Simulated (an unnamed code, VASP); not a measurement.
# W (W(100) film of 4 layers): VASP beside the unnamed code, part 2 of 2

Wanted: the spread between two codes on one cell, functional and k mesh. The cell is taken from a series of runs on this material, whose earlier steps may have relaxed, scaled, displaced or heated it; both programs get it as it stands.

VASP 6.6.1 and the unnamed code.

So far: Set-up; VASP: zone-centre phonons, PBEsol.

### Step 2. VASP: zone-centre phonons, PBEsol (continued)

Level of this step: PBEsol; plane waves and PAW (W) (VASP).

Numbers of over 12 decimals in the logs are rounded to 6 here.

OUTCAR, selected parts (step 2):

```text
ion  position               nearest neighbor table
   1  0.000  0.000  0.168-   2 2.61   2 2.61   2 2.61   2 2.61   3 3.15
   2  0.500  0.500  0.211-   1 2.61   1 2.61   1 2.61   1 2.61   3 2.77   3 2.77   3 2.77   3 2.77
                             4 3.15
   3  0.000  0.000  0.262-   4 2.61   4 2.61   4 2.61   4 2.61   2 2.77   2 2.77   2 2.77   2 2.77
                             1 3.15
   4  0.500  0.500  0.305-   3 2.61   3 2.61   3 2.61   3 2.61   2 3.15

  LATTYP: Found a simple tetragonal cell.
 ALAT       =     3.0769732436
 C/A-ratio  =    10.8158236240

 Subroutine GETGRP returns: Found 16 space group operations
 (whereof  8 operations were pure point group operations)

The static configuration has the point symmetry C_4v.
 The point group associated with its full space group is D_4h.

 Found     10 irreducible k-points:

   k-points           NKPTS =     10   k-points in BZ     NKDIM =     10   number of bands    NBANDS=     18

   dimension x,y,z NGX =    28 NGY =   28 NGZ =  270
   dimension x,y,z NGXF=    56 NGYF=   56 NGZF=  540

   ENCUT  =  600.0 eV  44.10 Ry    6.64 a.u.   6.15  6.15 66.47*2*pi/ulx,y,z

   NELECT =      24.0000    total number of electrons

 k-points in reciprocal lattice and weights: Automatic mesh
   0.00000000  0.00000000  0.00000000       0.028
   0.16666667  0.00000000  0.00000000       0.111
   0.33333333  0.00000000  0.00000000       0.111
   0.50000000  0.00000000  0.00000000       0.056
   0.16666667  0.16666667  0.00000000       0.111
   0.33333333  0.16666667  0.00000000       0.222
   0.50000000  0.16666667  0.00000000       0.111
   0.33333333  0.33333333  0.00000000       0.111
   0.50000000  0.33333333  0.00000000       0.111
   0.50000000  0.50000000  0.00000000       0.028

 dipolmoment           0.000000      0.000000     -0.000001 electrons x Angstroem

 average (electrostatic) potential at core
       1 -46.6581       2 -46.6729       3 -46.6729       4 -46.6581

  Total       -1.4793772     -1.4793772     -0.3118756      0.0000000      0.0000000      0.0000000
  in kB       -7.5224401     -7.5224401     -1.5858469      0.0000000      0.0000000      0.0000000
  external PRESSURE =      -5.5435757 kB  Pullay stress =       0.0000000 kB

  energy-cutoff  :      600.00
  volume of cell :      315.09
      direct lattice vectors                 reciprocal lattice vectors
     3.076973244  0.000000000  0.000000000     0.324994701  0.000000000  0.000000000
     0.000000000  3.076973244  0.000000000     0.000000000  0.324994701  0.000000000
     0.000000000  0.000000000 33.279999898     0.000000000  0.000000000  0.030048077

 POSITION                                       TOTAL-FORCE (eV/Angst)
 -----------------------------------------------------------------------------------
      0.00000      0.00000      5.57461        -0.000000      0.000000     -0.000258
      1.53849      1.53849      7.01166         0.000000     -0.000000      0.177519
      0.00000      0.00000      8.72834         0.000000      0.000000     -0.177519
      1.53849      1.53849     10.16539         0.000000     -0.000000      0.000258
 -----------------------------------------------------------------------------------
    total drift:                                0.000000      0.000000     -0.000009

 Eigenvectors and eigenvalues of the dynamical matrix
 ----------------------------------------------------

   1 f  =    5.837711 THz    36.679417 2PiTHz  194.725064 cm-1    24.142820 meV
             X         Y         Z           dx          dy          dz
      0.000000  0.000000  5.574614    -0.000000   -0.000000   -0.477879
      1.538487  1.538487  7.011656     0.000000    0.000000    0.521183
      0.000000  0.000000  8.728344    -0.000000   -0.000000    0.521183
      1.538487  1.538487 10.165386     0.000000   -0.000000   -0.477879

   2 f  =    5.648504 THz    35.490598 2PiTHz  188.413814 cm-1    23.360325 meV
             X         Y         Z           dx          dy          dz
      0.000000  0.000000  5.574614    -0.000000   -0.000000   -0.327677
      1.538487  1.538487  7.011656     0.000000    0.000000    0.626600
      0.000000  0.000000  8.728344    -0.000000   -0.000000   -0.626600
      1.538487  1.538487 10.165386     0.000000   -0.000000    0.327677

   3 f  =    4.250783 THz    26.708458 2PiTHz  141.790862 cm-1    17.579818 meV
             X         Y         Z           dx          dy          dz
      0.000000  0.000000  5.574614     0.080824   -0.187715   -0.000000
      1.538487  1.538487  7.011656    -0.267701    0.621745   -0.000000
      0.000000  0.000000  8.728344     0.267701   -0.621745    0.000000
      1.538487  1.538487 10.165386    -0.080824    0.187715   -0.000000

   4 f  =    4.250783 THz    26.708458 2PiTHz  141.790862 cm-1    17.579818 meV
             X         Y         Z           dx          dy          dz
      0.000000  0.000000  5.574614    -0.187715   -0.080824    0.000000
      1.538487  1.538487  7.011656     0.621745    0.267701   -0.000000
      0.000000  0.000000  8.728344    -0.621745   -0.267701    0.000000
      1.538487  1.538487 10.165386     0.187715    0.080824   -0.000000

   5 f  =    3.634104 THz    22.833750 2PiTHz  121.220669 cm-1    15.029441 meV
             X         Y         Z           dx          dy          dz
      0.000000  0.000000  5.574614     0.000000   -0.000000   -0.626600
      1.538487  1.538487  7.011656    -0.000000   -0.000000   -0.327677
      0.000000  0.000000  8.728344     0.000000   -0.000000    0.327677
      1.538487  1.538487 10.165386     0.000000    0.000000    0.626600

   6 f  =    2.516906 THz    15.814186 2PiTHz   83.954942 cm-1    10.409081 meV
             X         Y         Z           dx          dy          dz
      0.000000  0.000000  5.574614     0.271692   -0.419842    0.000000
      1.538487  1.538487  7.011656    -0.271601    0.419701    0.000000
      0.000000  0.000000  8.728344    -0.271601    0.419701    0.000000
      1.538487  1.538487 10.165386     0.271692   -0.419842    0.000000

   7 f  =    2.516906 THz    15.814186 2PiTHz   83.954942 cm-1    10.409081 meV
             X         Y         Z           dx          dy          dz
      0.000000  0.000000  5.574614     0.419842    0.271692    0.000000
      1.538487  1.538487  7.011656    -0.419701   -0.271601   -0.000000
      0.000000  0.000000  8.728344    -0.419701   -0.271601   -0.000000
      1.538487  1.538487 10.165386     0.419842    0.271692   -0.000000

   8 f  =    1.874994 THz    11.780933 2PiTHz   62.543057 cm-1     7.754347 meV
             X         Y         Z           dx          dy          dz
      0.000000  0.000000  5.574614     0.647345   -0.197928   -0.000000
      1.538487  1.538487  7.011656     0.195444   -0.059758    0.000000
      0.000000  0.000000  8.728344    -0.195444    0.059758    0.000000
      1.538487  1.538487 10.165386    -0.647345    0.197928   -0.000000

   9 f  =    1.874994 THz    11.780933 2PiTHz   62.543057 cm-1     7.754347 meV
             X         Y         Z           dx          dy          dz
      0.000000  0.000000  5.574614    -0.197928   -0.647345    0.000000
      1.538487  1.538487  7.011656    -0.059758   -0.195444    0.000000
      0.000000  0.000000  8.728344     0.059758    0.195444   -0.000000
      1.538487  1.538487 10.165386     0.197928    0.647345   -0.000000

  10 f/i=    0.000424 THz     0.002665 2PiTHz    0.014146 cm-1     0.001754 meV
             X         Y         Z           dx          dy          dz
      0.000000  0.000000  5.574614    -0.070289    0.494950   -0.000000
      1.538487  1.538487  7.011656    -0.070312    0.495117    0.000000
      0.000000  0.000000  8.728344    -0.070312    0.495117   -0.000000
      1.538487  1.538487 10.165386    -0.070289    0.494950   -0.000000

  11 f/i=    0.000424 THz     0.002665 2PiTHz    0.014146 cm-1     0.001754 meV
             X         Y         Z           dx          dy          dz
      0.000000  0.000000  5.574614    -0.494950   -0.070289   -0.000000
      1.538487  1.538487  7.011656    -0.495117   -0.070312   -0.000000
      0.000000  0.000000  8.728344    -0.495117   -0.070312    0.000000
      1.538487  1.538487 10.165386    -0.494950   -0.070289    0.000000

  12 f/i=    0.253037 THz     1.589880 2PiTHz    8.440414 cm-1     1.046477 meV
             X         Y         Z           dx          dy          dz
      0.000000  0.000000  5.574614     0.000000   -0.000000    0.521183
      1.538487  1.538487  7.011656    -0.000000   -0.000000    0.477879
      0.000000  0.000000  8.728344     0.000000   -0.000000    0.477879
      1.538487  1.538487 10.165386     0.000000    0.000000    0.521183

 ELASTIC MODULI CONTR FROM IONIC RELAXATION (kBar)
 Direction    XX          YY          ZZ          XY          YZ          ZX
 --------------------------------------------------------------------------------
 XX        -387.0981   -387.0981   -408.6713      0.0000      0.0000     -0.0000
 YY        -387.0981   -387.0981   -408.6713      0.0000      0.0000     -0.0000
 ZZ        -408.6713   -408.6713   -598.9991      0.0000      0.0000     -0.0000
 XY           0.0000      0.0000      0.0000      0.0000      0.0000      0.0000
 YZ           0.0000      0.0000      0.0000      0.0000   -182.4308     -0.0000
 ZX          -0.0000     -0.0000     -0.0000      0.0000     -0.0000   -126.1826
 --------------------------------------------------------------------------------

 vacuum level on the upper side and lower side of the slab         2.379         2.379
```

Energies printed during the response cycles are not total energies of the cell. The PAW data sets were made with PBE, which is usual practice but a small mismatch for other functionals. The data set W keeps the semicore shell frozen, which is cheaper and a little less accurate.

### Step 3. The unnamed code: zone-centre phonons, PBEsol

The unnamed code runs on its default PAW (the set named soft_2) files.

The same cell, functional, mesh and smearing now go to the unnamed code, which takes its cutoff from its data sets.

File input.yaml:

```yaml
crystal:
  lattice:
    - [3.0769732436, 0.0, 0.0]
    - [0.0, 3.0769732436, 0.0]
    - [0.0, 0.0, 33.2799998984]
  atoms:
    - { symbol: W, position: [0.0, 0.0, 0.1675064206] }
    - { symbol: W, position: [0.5, 0.5, 0.2106867909] }
    - { symbol: W, position: [0.0, 0.0, 0.2622699413] }
    - { symbol: W, position: [0.5, 0.5, 0.3054503116] }
  periodic: [true, true, false]
kpoints:
  mp_grid: { grid: [6, 6, 1] }
hamiltonian:
  xc: pbesol
scf:
  occupations: { method: methfessel_paxton, width: 0.2 }
output:
  eigenvalues: true
phonons:
  method: dfpt
  qmesh: [2, 2, 1]
  temperatures: { t_max: 1000, t_step: 50 }
  qpath:
    path: [[0.0, 0.0, 0.0], [0.0, 0.5, 0.0], [0.5, 0.5, 0.0], [0.0, 0.0, 0.0]]
    npoints: 10
```

Started as:

```
$ dft run input.yaml --threads 4 --pin off --max-ram 16384MiB --backend cpu --events-out ev --progress --plain --runs-dir out
```

Log:

```text
Warning: crystal.symmetry: narrowed to the stabiliser of the run's FFT grids — unitary ops 16 → 8. A phonons.method: dfpt run fills in the rows of the dynamical matrix that it does not solve by its symmetry operations, which is exact only for operations that map its FFT grids onto themselves: filled in by any other, the frequencies could depend on the order in which like atoms are typed, or, by more than the grids' own error, on where the crystal sits among the grids' points. Excluded: 8 operations. The run can therefore solve more perturbations, solve them on more k-points, or both, and cost more. [rest of the remark cut]
Engine: dft, aarch64-unknown-linux-gnu
Pseudopotentials: kind: paw
Pseudopotential: W, paw, valence charge 14, recommended cutoff 420 eV (normal), W.paw
Functional definition: PBEsol
  exchange = pbesol_x
[... 18 lines left out ...]
SCF iter   5: F=—  HF=-41020.944053 eV  |F-HF|=—  |Δ(HF+E_count)|=   8.03e-5  S|Δr|=    0.00e0  Δρ=8.73e-5  dr2=2.82e-5  ethr=7.83e-7  ⟨swp⟩=3.6  Hψ=770  notcnv=0  defer=2
SCF iter   6: F=—  HF=-41020.944059 eV  |F-HF|=—  |Δ(HF+E_count)|=   6.37e-6  S|Δr|=    0.00e0  Δρ=2.72e-5  dr2=4.44e-6  ethr=5.03e-8  ⟨swp⟩=3.9  Hψ=793  notcnv=0  defer=2
SCF iter   7: F=—  HF=-41020.944019 eV  |F-HF|=—  |Δ(HF+E_count)|=   3.97e-5  S|Δr|=    0.00e0  Δρ=7.97e-6  dr2=1.94e-7  ethr=7.92e-9  ⟨swp⟩=3.7  Hψ=743  notcnv=0  defer=1
SCF iter   8: F=—  HF=-41020.944020 eV  |F-HF|=—  |Δ(HF+E_count)|=   3.22e-7  S|Δr|=    0.00e0  Δρ=2.41e-6  dr2=2.30e-8  ethr=3.46e-10  ⟨swp⟩=4.1  Hψ=888  notcnv=0  defer=1
SCF iter   9: F=—  HF=-41020.944020 eV  |F-HF|=—  |Δ(HF+E_count)|=   3.45e-8  S|Δr|=    0.00e0  Δρ=4.95e-7  dr2=1.28e-9  ethr=4.10e-11  ⟨swp⟩=4.1  Hψ=820  notcnv=0  defer=1
SCF iter  10: F=—  HF=-41020.944020 eV  |F-HF|=—  |Δ(HF+E_count)|=   3.82e-9  S|Δr|=    0.00e0  Δρ=1.54e-7  dr2=6.36e-11  ethr=2.29e-12  ⟨swp⟩=3.8  Hψ=769  notcnv=0  defer=1
SCF iter  11: F=-41020.944020 eV  HF=-41020.944020 eV  |F-HF|=1.16e-10  |Δ(HF+E_count)|=  6.62e-10  S|Δr|=    0.00e0  Δρ=2.41e-8  dr2=2.46e-12  ethr=1.00e-12  ⟨swp⟩=19.0  Hψ=3003  notcnv=0
SCF 1 converged in 11 iterations: F = -41020.944020 eV  dr2 = 2.46e-12
  greatest PAW one-centre occupation: 1.000 electrons in one spin orbital (limit 2), on the W atom at site 2 (counted from 0), in its partial waves of l = 0
phonons: the bands overlap, so this run is a metal and interpolates without the dipole-dipole term. If the crystal is really an insulator or semiconductor, its LO-TO splitting is missing
NSCF: frozen V_eff on 10 k-points
NSCF: frozen V_eff on 16 k-points
DFPT response loops at q = (0, 0, 0) (fractional): preconditioner auto → none (partly filled bands, converged f_vac=0.730); β = 0.50; Broyden in place of MSR1
NSCF: frozen V_eff on 32 k-points
DFPT response loops at q = (0, -0.5, 0) (fractional): mixed as the last ones told, above
NSCF: frozen V_eff on 32 k-points
DFPT response loops at q = (-0.5, -0.5, 0) (fractional): mixed as the last ones told, above
SCF converged after 11 iterations
Stability not checked: this state was not tested for a lower state beside it, because cold or Methfessel-Paxton smearing, or corrected tetrahedra, fill the levels in a way that the test cannot read (fill_not_monotonic; see scf.lower_state_search)
Free energy (F): -41020.944020 eV
Harris-Foulkes:  -41020.944020 eV  (|F-HF|=1.16e-10)
Internal energy: -41020.960448 eV  (E = F + TS)
E sigma→0 (E₀):  -41020.948127 eV
Entropy (-TS):   0.016428 eV (4.107 meV/atom)
Fermi energy:    -4.201279 eV
Step filling:    the computed levels leave a gap of 0.1197 eV = 0.6 smearing widths at the electron count; against every level under it full and every level over it empty, smearing changes F+E_penalty+E_count by +8.898 meV and its σ→0 estimate by +4.791 meV
--- Per-component energies (eV) ---
  E_band       = -1795.784337
  E_kinetic    = 1800.449847
  E_local      = -190152.836731  (includes V_loc(G=0)·N_el)
  E_nonlocal   = 19.624984
  E_hartree    = 93998.215409
  E_xc         = -1056.819245
  E_vxc        = -949.326548  (∫ρ·V_xc dr)
  E_paw        = -33745.922670  (= ΣΔE_a)
  E_vpaw       = -510.126645  (= ΣTr[D̂ρ^β])
  E_aug_tail   = -0.000251  (compensation charges beyond the density's cutoff)
  E_ewald      = 88115.441040
  E_core_change = 0.887169  (= ΣΔE_core)
  E_smearing   = 0.016428  (= −TS)
  E_closure    = -0.000000  (closes the sum)
  Σ components = -41020.944020   (vs F -41020.944020, Δ=0.00e0)
--- Band table (eV; the first three rows and the last of 10) ---
  k-point 0: bands = [... 24 lower, -4.8451, -4.6490, -4.5116, -4.3317, -4.2279, -4.2279, -3.4281, -2.6805, ... 2 higher]
  k-point 1: bands = [... 24 lower, -5.4658, -4.9275, -4.7440, -4.1082, -4.1059, -3.7850, -3.5318, -2.8880, ... 2 higher]
  k-point 2: bands = [... 24 lower, -5.4140, -5.3952, -4.8416, -4.5774, -4.4441, -3.5629, -2.4217, -2.4176, ... 2 higher]
  k-point 9: bands = [... 24 lower, -5.3438, -5.3438, -2.3406, -2.3406, -1.8145, -1.8145, -1.1780, -1.1780, ... 2 higher]
--- Phonons (Γ-DFPT): 8 representative perturbations + reference (Σ response iterations 35) ---
  ASR residual: 1.363e-4 → 0.000e0 eV/Å²; symmetrization residual: 1.173e-4 eV/Å²
  The last average, over the group as it would stand without the narrowing to the FFT grids, took up to 6.054e-5 eV/Å² of the zone centre's force constants
  ASR residual per site (eV/Å²): 1.18e-4 1.36e-4 5.40e-5 3.63e-5
  Γ frequencies (cm⁻¹): 0.00 0.00 0.00 60.71 60.71 99.84 99.84 121.38 134.83 134.83 189.69 195.05
--- Phonons (arbitrary-q DFPT): 3 irreducible q on the 2×2×1 mesh ---
  q = [0.0000, 0.0000, 0.0000] (star 1, of the zone-centre solve; hermiticity 1.36e-5, symmetrization 2.95e-13, taken by the last average 3.51e-6): -0.00 0.00 0.00 60.71 60.71 99.84 99.84 121.38 134.83 134.83 189.69 195.05
  q = [0.0000, -0.5000, 0.0000] (star 2, 12 solved perturbations on 16 of 36 k-point pairs; hermiticity 3.18e-6, symmetrization 3.04e-9, taken by the last average 2.39e-6): -20.33 -20.33 69.23 69.23 74.20 74.20 113.63 113.63 144.03 144.03 202.70 202.70
  q = [-0.5000, -0.5000, 0.0000] (star 1, 8 solved perturbations in 104 linear systems a pass and spin channel, the states on 16 of 36 k-point pairs; hermiticity 8.34e-6, symmetrization 2.74e-9, taken by the last average 2.52e-6): -41.43 -41.43 35.29 35.29 139.39 139.39 166.46 166.46 184.22 184.22 205.44 205.44
  sum rule: each row above includes the acoustic sum rule's correction from the zone centre's row sums; it moved no ω² by more than (0.45 cm⁻¹)²
  mesh force constants: q→R imaginary residual 1.05e-17; ASR residual 1.363e-4 → 0.000e0 eV/Å²; symmetrization residual 1.421e-14 eV/Å²
  interpolated dispersion: 31 rows × 12 modes
  density of states and harmonic sums: on the 20×20×1 q-mesh, interpolated from the force constants of a 2×2×1 supercell (no non-analytic term)
  largest difference from the sums on the solved wave vectors: F 3.54e-1 eV, S 4.71e-4 and C_V 1.17e-4 eV/K
  zero-point energy: 0.080340 eV/cell   skipped modes (ω ≤ 0): 65, of them read as no rigid motion or as one in doubt: 62 (8.850e-1 modes/cell left out, lowest -51.19 cm⁻¹)   left out of the sums: 7.44e-2 of the cell's modes: C_V's classical limit lies that fraction below 3 k_B per atom; for a crystal, a wire or a layer, F and S can be off by more, and a phonons.interpolated_qmesh denser along its periods is the remedy for the sampling
```

The job ended after 2.8 min (4 threads of Arm Neoverse V1, shared host; peak memory 1.2 GiB).

### Step 4. Differences

Known differences besides the potentials themselves: the unnamed code cuts the interaction across the vacuum, VASP repeats the sheet with a dipole correction (LDIPOL); VASP's run holds the zone centre alone; the data sets hold 56 valence electrons in the unnamed code (on its default PAW (the set named soft_2) files) and 24 in VASP; the cutoff is 420 eV in the unnamed code and 600 eV in VASP; the unnamed code makes its cores anew for this functional, VASP keeps those of its PBE data sets. Total energies have different zeros and are not compared.

The two programs side by side:

| quantity | unnamed code | VASP | difference |
| --- | --- | --- | --- |
| optical mode 1 to 2 (cm⁻¹) | 60.7 | 62.5 | -2.93 % |
| optical mode 3 to 4 (cm⁻¹) | 99.8 | 84.0 | +18.92 % |
| optical mode 5 (cm⁻¹) | 121.4 | 121.2 | +0.13 % |
| optical mode 6 to 7 (cm⁻¹) | 134.8 | 141.8 | -4.91 % |
| optical mode 8 (cm⁻¹) | 189.7 | 188.4 | +0.68 % |
| optical mode 9 (cm⁻¹) | 195.1 | 194.7 | +0.17 % |

Modes are paired by rising frequency, not by their patterns, so a pair may set unlike modes beside each other; they are those without the splitting of longitudinal modes. Where the cell holds vacuum, a pressure given here is an average over it and none of the material.

### Step 5. What came out

```json
{"r.m.s. difference of the optical zone-centre modes, each program's sorted by frequency (zone-centre phonons, PBEsol)": "8.2 cm⁻¹", "difference in optical mode 3 to 4 (zone-centre phonons, PBEsol)": "+18.9 %"}
```

In words: The r.m.s. difference of the optical zone-centre modes, each program's sorted by frequency is 8.2 cm⁻¹ (zone-centre phonons, PBEsol). The data sets hold unlike numbers of valence electrons (56 in the unnamed code and 24 in VASP), so part of the differences may come from the potentials. Among the rows given in per cent, the largest difference of the zone-centre phonons, PBEsol pair is in optical mode 3 to 4, +18.9 %. What causes the difference of the zone-centre phonons, PBEsol pair stays open here. 1 further pair of this series is not shown here. How closely two codes agree says nothing of how well the functional describes the real material.

### Going back: the dipole correction in a response run

The input of VASP's phonon run of W at PBEsol with ENCUT = 600 combines linear response (IBRION = 8) with the dipole correction (LDIPOL). VASP doesn't warn of that, but in this version the combination can spoil the modes that move atoms along the normal.

The rerun leaves the dipole correction out. Changes to INCAR:

```diff
-LDIPOL = .TRUE.
-IDIPOL = 3
-DIPOL = 0.5 0.5 0.236
-LVHAR = .TRUE.
```

VASP rounds the bands to 20 for these ranks. The runs side by side:

| run | LDIPOL |
| --- | --- |
| first run | on |
| rerun | off |
| finite displacements | on |

The modes in cm⁻¹, with imaginary ones negative and each column sorted, so that a row need not be the same vibration throughout:

| no. | first run | rerun | finite displacements | unnamed code, unchanged |
| --- | --- | --- | --- | --- |
| 1 | -8.4 | 0.0 | -0.1 | 0.0 |
| 2 | 0.0 | 0.0 | -0.1 | 0.0 |
| 3 | 0.0 | 0.0 | 0.0 | 0.0 |
| 4 | 62.5 | 62.5 | 51.8 | 60.7 |
| 5 | 62.5 | 62.5 | 51.8 | 60.7 |
| 6 | 84.0 | 83.9 | 83.8 | 99.8 |
| 7 | 84.0 | 83.9 | 83.8 | 99.8 |
| 8 | 121.2 | 121.0 | 121.0 | 121.4 |
| 9 | 141.8 | 141.8 | 123.4 | 134.8 |
| 10 | 141.8 | 141.8 | 123.4 | 134.8 |
| 11 | 188.4 | 188.5 | 186.7 | 189.7 |
| 12 | 194.7 | 194.5 | 188.3 | 195.1 |

Finite displacements (IBRION = 6) are an independent check, and do work with the dipole correction. Row by row, the rerun and that check differ most at no. 4 (62.5 against 51.8 cm⁻¹), no. 9 (141.8 against 123.4 cm⁻¹) and no. 10 (141.8 against 123.4 cm⁻¹). Where the two methods differ, the frequency stays in doubt. The first run was on 2 MPI ranks of AMD EPYC 7R43 (Zen 3), shared host. The new runs used another build of VASP 6.6.1, on 8 MPI ranks of AMD EPYC (Zen 3) in a virtual machine, shared host.

Row by row, the first run and the rerun differ most at no. 1 (-8.4 against 0.0 cm⁻¹). Row by row, the rerun and the unnamed code differ most at no. 6 (83.9 against 99.8 cm⁻¹), no. 7 (83.9 against 99.8 cm⁻¹) and no. 10 (141.8 against 134.8 cm⁻¹). The new values replace the first ones. The other numbers above are still those of the first settings.

[Lines on the potential files, build, host, timing and source positions are cut from VASP's logs without a mark.]

[Logs are printed without paths, hosts, clocks, repeated set-up lines and the standing remarks that a program may print on its own settings, such as how far it seeks lower states.]

[Hosts, paths, dates, database ids (printed as entryN), source tags and the programs' standing remarks are cut or masked in the printed files.]

[VASP runs that did not converge can be left out without a line of their own.]
